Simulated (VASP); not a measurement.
# MgO (Fm-3m) in VASP: further runs, part 2 of 3

VASP 6.6.1. Earlier steps stand in the parts before.

**3. Single point, LDA**

The input, INCAR:

```
SYSTEM = MgO
ALGO = Normal
EDIFF = 1E-6
ENCUT = 600
GGA = CA
GGA_COMPAT = .False.
ISIF = 2
ISMEAR = 0
LASPH = .True.
LCHARG = .True.
LELF = .True.
LREAL = .False.
LVHAR = .True.
LWAVE = .False.
NBANDS = 15
NELM = 120
PREC = Accurate
SIGMA = 0.02
```

The input, KPOINTS:

```
k-points
0
Gamma
  10 10 10
  0 0 0
```

The input, POSCAR:

```
MgO
1.0
    0.0000000000      2.0795793314      2.0795793314
    2.0795793314      0.0000000000      2.0795793314
    2.0795793314      2.0795793314      0.0000000000
Mg O
1 1
Direct
    0.0000000000      0.0000000000      0.0000000000
    0.5000000000      0.5000000000      0.5000000000
```

Potentials or basis: VASP PAW LDA potentials, release 64 (Mg_sv, O).

The run is started by

```console
$ cat potpaw_LDA.64/Mg_sv/POTCAR potpaw_LDA.64/O/POTCAR > POTCAR
$ mpirun -np 1 vasp_std > vasp.out
```

OUTCAR:

```text
SYSTEM = MgO
   EDIFF = 1E-6
   ENCUT = 600
   GGA = CA
   ISIF = 2
   ISMEAR = 0
   LASPH = .True.
   LREAL = .False.
   NELM = 120
   PREC = Accurate

 ion  position               nearest neighbor table
   1  0.000  0.000  0.000-   2 2.08   2 2.08   2 2.08   2 2.08   2 2.08   2 2.08
   2  0.500  0.500  0.500-   1 2.08   1 2.08   1 2.08   1 2.08   1 2.08   1 2.08

  LATTYP: Found a face centered cubic cell.
 ALAT       =     4.1591586628

  Lattice vectors:

 A1 = (   0.0000000000,   2.0795793314,   2.0795793314)
 A2 = (   2.0795793314,   0.0000000000,   2.0795793314)
 A3 = (   2.0795793314,   2.0795793314,   0.0000000000)

Analysis of symmetry for initial positions (statically):
=====================================================================
 Subroutine PRICEL returns:
 Original cell was already a primitive cell.

 Routine SETGRP: Setting up the symmetry group for a
 face centered cubic supercell.

 Subroutine GETGRP returns: Found 48 space group operations
 (whereof 48 operations were pure point group operations)
 out of a pool of 48 trial point group operations.

The static configuration has the point symmetry O_h .

Analysis of symmetry for dynamics (positions and initial velocities):
=====================================================================
 Subroutine PRICEL returns:
 Original cell was already a primitive cell.

 Routine SETGRP: Setting up the symmetry group for a
 face centered cubic supercell.

 Subroutine GETGRP returns: Found 48 space group operations
 (whereof 48 operations were pure point group operations)
 out of a pool of 48 trial point group operations.

The dynamic configuration has the point symmetry O_h .

 Subroutine INISYM returns: Found 48 space group operations
 (whereof 48 operations are pure point group operations),
 and found     1 'primitive' translations

----------------------------------------------------------------------------------------

                                     Primitive cell

  volume of cell :      17.9869

  direct lattice vectors                    reciprocal lattice vectors
     0.000000000  2.079579331  2.079579331    -0.240433242  0.240433242  0.240433242
     2.079579331  0.000000000  2.079579331     0.240433242 -0.240433242  0.240433242
     2.079579331  2.079579331  0.000000000     0.240433242  0.240433242 -0.240433242

  length of vectors
     2.940969294  2.940969294  2.940969294     0.416442590  0.416442590  0.416442590

  position of ions in fractional coordinates (direct lattice)
     0.000000000  0.000000000  0.000000000
     0.500000000  0.500000000  0.500000000

  ion indices of the primitive-cell ions
   primitive index   ion index
                 1           1
                 2           2

----------------------------------------------------------------------------------------

 KPOINTS: k-points

Automatic generation of k-mesh.
 Grid dimensions read from file:
 generate k-points for:   10   10   10

 Generating k-lattice:

  Cartesian coordinates                     Fractional coordinates (reciprocal lattice)
    -0.024043324  0.024043324  0.024043324     0.100000000  0.000000000  0.000000000
     0.024043324 -0.024043324  0.024043324     0.000000000  0.100000000  0.000000000
     0.024043324  0.024043324 -0.024043324     0.000000000  0.000000000  0.100000000

  Length of vectors
     0.041644259  0.041644259  0.041644259

  Shift w.r.t. Gamma in fractional coordinates (k-lattice)
     0.000000000  0.000000000  0.000000000

 Subroutine IBZKPT returns following result:
 ===========================================

 Found     47 irreducible k-points:

 Following reciprocal coordinates:
            Coordinates               Weight
  0.000000  0.000000  0.000000      1.000000
  0.100000  0.000000  0.000000      8.000000
  0.200000  0.000000  0.000000      8.000000
  0.300000  0.000000  0.000000      8.000000
  0.400000  0.000000  0.000000      8.000000
  0.500000  0.000000  0.000000      4.000000
[... 16 lines left out ...]
  0.300000  0.300000  0.000000      6.000000
  0.400000  0.300000  0.000000     24.000000
 [... further k-points ...]
   k-points           NKPTS =     47   k-points in BZ     NKDIM =     47   number of bands    NBANDS=     15
   number of dos      NEDOS =    301   number of ions     NIONS =      2
   total plane-waves  NPLWV =  13824
   dimension x,y,z NGX =    24 NGY =   24 NGZ =   24
   dimension x,y,z NGXF=    48 NGYF=   48 NGZF=   48
   ions per type =               1   1
   NGX,Y,Z   is equivalent  to a cutoff of  13.57, 13.57, 13.57 a.u.
   NGXF,Y,Z  is equivalent  to a cutoff of  27.13, 27.13, 27.13 a.u.
 SYSTEM =  MgO
   PREC   = accura    normal or accurate (medium, high low for compatibility)
   ISTART =      0    job   : 0-new  1-cont  2-samecut
   ICHARG =      2    charge: 1-file 2-atom 10-const
   ISPIN  =      1    spin polarized calculation?
   LNONCOLLINEAR =      F non collinear calculations
   LSORBIT =      F    spin-orbit coupling
   LASPH  =      T    aspherical Exc in radial PAW
   ENCUT  =  600.0 eV  44.10 Ry    6.64 a.u.   5.87  5.87  5.87*2*pi/ulx,y,z
   NELM   =    120;   NELMIN=  2; NELMDL= -5     # of ELM steps
   EDIFF  = 0.1E-05   stopping-criterion for ELM
   LREAL  =      F    real-space projection
[... 7 lines left out ...]
   TEBEG  =    0.0;   TEEND  =   0.0 temperature during run
   PSTRESS=    0.0 pullay stress
   NELECT =      16.0000    total number of electrons
   NUPDOWN=      -1.0000    fix difference up-down
   EMIN   =  10.00;   EMAX   =-10.00  energy-range for DOS
   EFERMI =   0.00;   METHOD = LEGACY
   ISMEAR =     0;   SIGMA  =   0.02  broadening in eV -4-tet -1-fermi 0-gaus
   EFERMI_NEDOS =   21; number of points for ismear=-14 and -15
   IALGO  =     38    algorithm
   IMIX   =      4    mixing-type and parameters
     AMIX     =   0.40;   BMIX     =  1.00
     AMIX_MAG =   1.60;   BMIX_MAG =  1.00
  volume/ion in A,a.u.               =       8.99        60.69
  Fermi-wavevector in a.u.,A,eV,Ry     =   1.574452  2.975282 33.727456  2.478898
  Thomas-Fermi vector in A             =   2.675584
   LORBIT       =      0    0 simple, 1 ext, 2 COOP (PROOUT), +10 PAW based schemes
   GGA     = CA    functional components
   LHFCALC =     F    Hartree Fock is set to
   AEXX    =    0.0000 exact exchange contribution
   IVDW    =     0    specifies the selected vdW correction
   LEPSILON=     F    determine dielectric tensor
   LRPA    =     F    only Hartree local field effects (RPA)
 non-spin polarized calculation
 Gauss-broadening in eV      SIGMA  =   0.02
  energy-cutoff  :      600.00
  volume of cell :       17.99
 maximum number of plane-waves:       620
   NGX = 11   NGY = 11   NGZ = 11

 number of electron      15.9999982 magnetization

 Free energy of the ion-electron system (eV)
  ---------------------------------------------------
  ext. energy  EPLUGINS =         0.00000000
  ---------------------------------------------------
  free energy    TOTEN  =       -13.24588236 eV

  energy without entropy =      -13.24588236  energy(sigma->0) =      -13.24588236

 E-fermi :   3.0802     XC(G=0): -12.1313

 val. band max:        2.8676552610   @ k =   0.0000   0.0000   0.0000
 cond. band min:       7.9253067272   @ k =   0.0000   0.0000   0.0000
 fundamental gap:      5.0576514662
 Fermi energy:         3.0802446264

 k-point     1 :       0.0000    0.0000    0.0000
  band No.  band energies     occupation
      1     -68.3471      2.00000
      2     -35.8091      2.00000
      3     -35.8091      2.00000
      4     -35.8091      2.00000
      5     -14.3201      2.00000
      6       2.8677      2.00000
      7       2.8677      2.00000
      8       2.8677      2.00000
      9       7.9253      0.00000
     10      18.5966      0.00000
     11      18.5966      0.00000
     12      18.5966      0.00000
     13      22.7257      0.00000
     14      24.4048      0.00000
     15      24.4048      0.00000
[... 397 lines left out ...]
 k-point    24 :       0.4000    0.3000    0.0000
  band No.  band energies     occupation
      1     -68.3344      2.00000
      2     -35.8838      2.00000
      3     -35.8388      2.00000
      4     -35.8358      2.00000
      5     -12.9284      2.00000
      6      -0.8702      2.00000
      7       1.4886      2.00000
      8       1.7219      2.00000
      9      12.5889      0.00000
     10      13.0166      0.00000
     11      16.6162      0.00000
     12      21.2291      0.00000
     13      21.4468      0.00000
     14      27.8879      0.00000
     15      30.3324      0.00000

 [... further k-points ...]

------------------------ aborting loop because EDIFF is reached ----------------------------------------

  FORCE on cell =-STRESS in cart. coord.  units (eV):
  Direction    XX          YY          ZZ          XY          YZ          ZX
  --------------------------------------------------------------------------------------
  -------------------------------------------------------------------------------------
  Total        0.0433358      0.0433358      0.0433358      0.0000000      0.0000000      0.0000000
  in kB        3.8601195      3.8601195      3.8601195      0.0000000      0.0000000      0.0000000
  external PRESSURE =       3.8601195 kB  Pullay stress =       0.0000000 kB

 VOLUME and BASIS-vectors are now :
 -----------------------------------------------------------------------------
  energy-cutoff  :      600.00
  volume of cell :       17.99
      direct lattice vectors                 reciprocal lattice vectors
     0.000000000  2.079579331  2.079579331    -0.240433242  0.240433242  0.240433242
     2.079579331  0.000000000  2.079579331     0.240433242 -0.240433242  0.240433242
     2.079579331  2.079579331  0.000000000     0.240433242  0.240433242 -0.240433242

 POSITION                                       TOTAL-FORCE (eV/Angst)
 -----------------------------------------------------------------------------------
      0.00000      0.00000      0.00000        -0.000000     -0.000000     -0.000000
      2.07958      2.07958      2.07958         0.000000      0.000000      0.000000
 -----------------------------------------------------------------------------------
    total drift:                                0.000000     -0.000000     -0.000000

  FREE ENERGIE OF THE ION-ELECTRON SYSTEM (eV)
  ---------------------------------------------------
  free  energy   TOTEN  =       -13.2458823620 eV

  energy  without entropy=      -13.2458823620  energy(sigma->0) =      -13.24588236
```

Wall time 10 s (1 thread of AMD EPYC 9R14 (Zen 4), shared host); peak memory 0.1 GiB.

Results:

* Free energy: -13.2459 eV
* Pressure: 0.4 GPa
* Band gap on the k mesh: 5.06 eV, direct

Levels at points of the mesh, in eV from the valence-band top:
```
           k point  band 5  band 6  band 7  band 8  band 9  band 10  band 11  band 12
(0.00, 0.00, 0.00)  -17.19    0.00    0.00    0.00    5.06    15.73    15.73    15.73
(0.50, 0.00, 0.00)  -15.70   -4.86   -0.71   -0.71    7.98    12.85    16.39    16.39
(0.50, 0.50, 0.00)  -15.47   -4.28   -1.42   -1.42    8.92    10.17    13.29    19.22
```

Caveat: the cutoff is under 1.25 times the usual one of these potentials, so pressure, stress and relaxed cells hold a basis-set (Pulay) error.

**4. Relaxation of cell and atoms, LDA**

The input, INCAR:

```
  ALGO = Normal
  EDIFF = 1E-7
  EDIFFG = -0.005
  ENCUT = 600
  GGA_COMPAT = False
  IBRION = 2
  ISIF = 3
  ISMEAR = 0
  LASPH = True
  LCHARG = False
  LREAL = False
  LWAVE = False
  NELM = 120
  NELMIN = 4
  NSW = 100
  PREC = Accurate
  SIGMA = 0.02
```

The input, KPOINTS:

```
k-points
0
Gamma
  10 10 10
```

The input, POSCAR:

```
MgO
1.0
    0.0000000000      2.0970013900      2.0970013900
    2.0970013900      0.0000000000      2.0970013900
    2.0970013900      2.0970013900      0.0000000000
Mg O
1 1
Direct
    0.0000000000      0.0000000000      0.0000000000
    0.5000000000      0.5000000000      0.5000000000
```

The run is started by

```console
$ cat potpaw_LDA.64/Mg_sv/POTCAR potpaw_LDA.64/O/POTCAR > POTCAR
$ mpirun -np 1 vasp_std > vasp.out
```

Wall time 42 s (1 thread of AMD EPYC 7R43 (Zen 3), shared host); peak memory 0.1 GiB.

The run converged. Its results:

| Item | Value |
| --- | --- |
| Free energy | -13.2486 eV |
| Relaxed volume | 9.01 Å³/atom |
| Relaxed cell | a = 2.943 Å, b = 2.943 Å, c = 2.943 Å, α = 60.00°, β = 60.00°, γ = 60.00° |
| Space group after relaxing (to 0.05 Å) | Fm-3m (No. 225) |
| Energy gained by relaxing | 2.5 meV/atom |
| Ionic steps | 3 |
| Pressure after relaxing | 0.0 GPa |
| Band gap on the k mesh | 5.03 eV, direct |

The path:
| step | energy change (eV) | largest force (eV/Å) | pressure (GPa) | volume (Å³) |
| --- | --- | --- | --- | --- |
| 1 | 0.0000 | 0.0000 | -3.79 | 18.44 |
| 2 | -0.0042 | 0.0000 | 1.53 | 17.87 |
| 3 | -0.0050 | 0.0000 | -0.02 | 18.03 |

Final structure:
```
Mg O
1.0
     0.00000    2.08116    2.08116
     2.08116    0.00000    2.08116
     2.08116    2.08116    0.00000
Mg O
1 1
Direct
  0.00000 0.00000 0.00000
  0.50000 0.50000 0.50000
```

Levels at points of the mesh, in eV from the valence-band top:
```csv
k point,band 6,band 7,band 8,band 9,band 10,band 11
"(0.00, 0.00, 0.00)",0.00,0.00,0.00,5.03,15.72,15.72
"(0.50, 0.00, 0.00)",-4.85,-0.71,-0.71,7.96,12.82,16.37
"(0.50, 0.50, 0.00)",-4.27,-1.42,-1.42,8.92,10.15,13.27
```

Caveat: the cutoff is under 1.25 times the usual one of these potentials, so pressure, stress and relaxed cells hold a basis-set (Pulay) error.

(Continued in part 3 of 3.)

Follow-up:

A setting needs another look in some of the VASP runs behind these results. With these potentials the plane-wave cutoff is too low for an accurate stress. An incomplete basis shows most in the stress, where it acts as a false pressure (Pulay stress), and so also in a relaxed cell. The usual choice for stresses is about 1.3 times the largest ENMAX.

Each run in the table below was done again with the change shown and all else as before. No other runs are compared here.

| run | change | quantity | first run | second run |
| --- | --- | --- | --- | --- |
| MgO, LDA, 10×10×10 mesh, Mg_sv, fixed geometry | ENCUT 600 → 650 | pressure (GPa) | 0.39 | 0.01 |
| MgO, LDA, 10×10×10 mesh, Mg_sv, relaxed cell | ENCUT 600 → 650 | relaxed volume per atom (Å³) | 9.01 | 8.99 |

As far as this setting goes, the second runs' values are the better ones. The other settings and the input cells are as before, and weren't tested. What the text above works out from the first values needs another look.

All runs used VASP 6.6.1, the later ones in a build with local bug fixes that don't change this comparison. The second runs took 9.6 s to 17 s each on one core of an Intel Xeon, on a shared host.
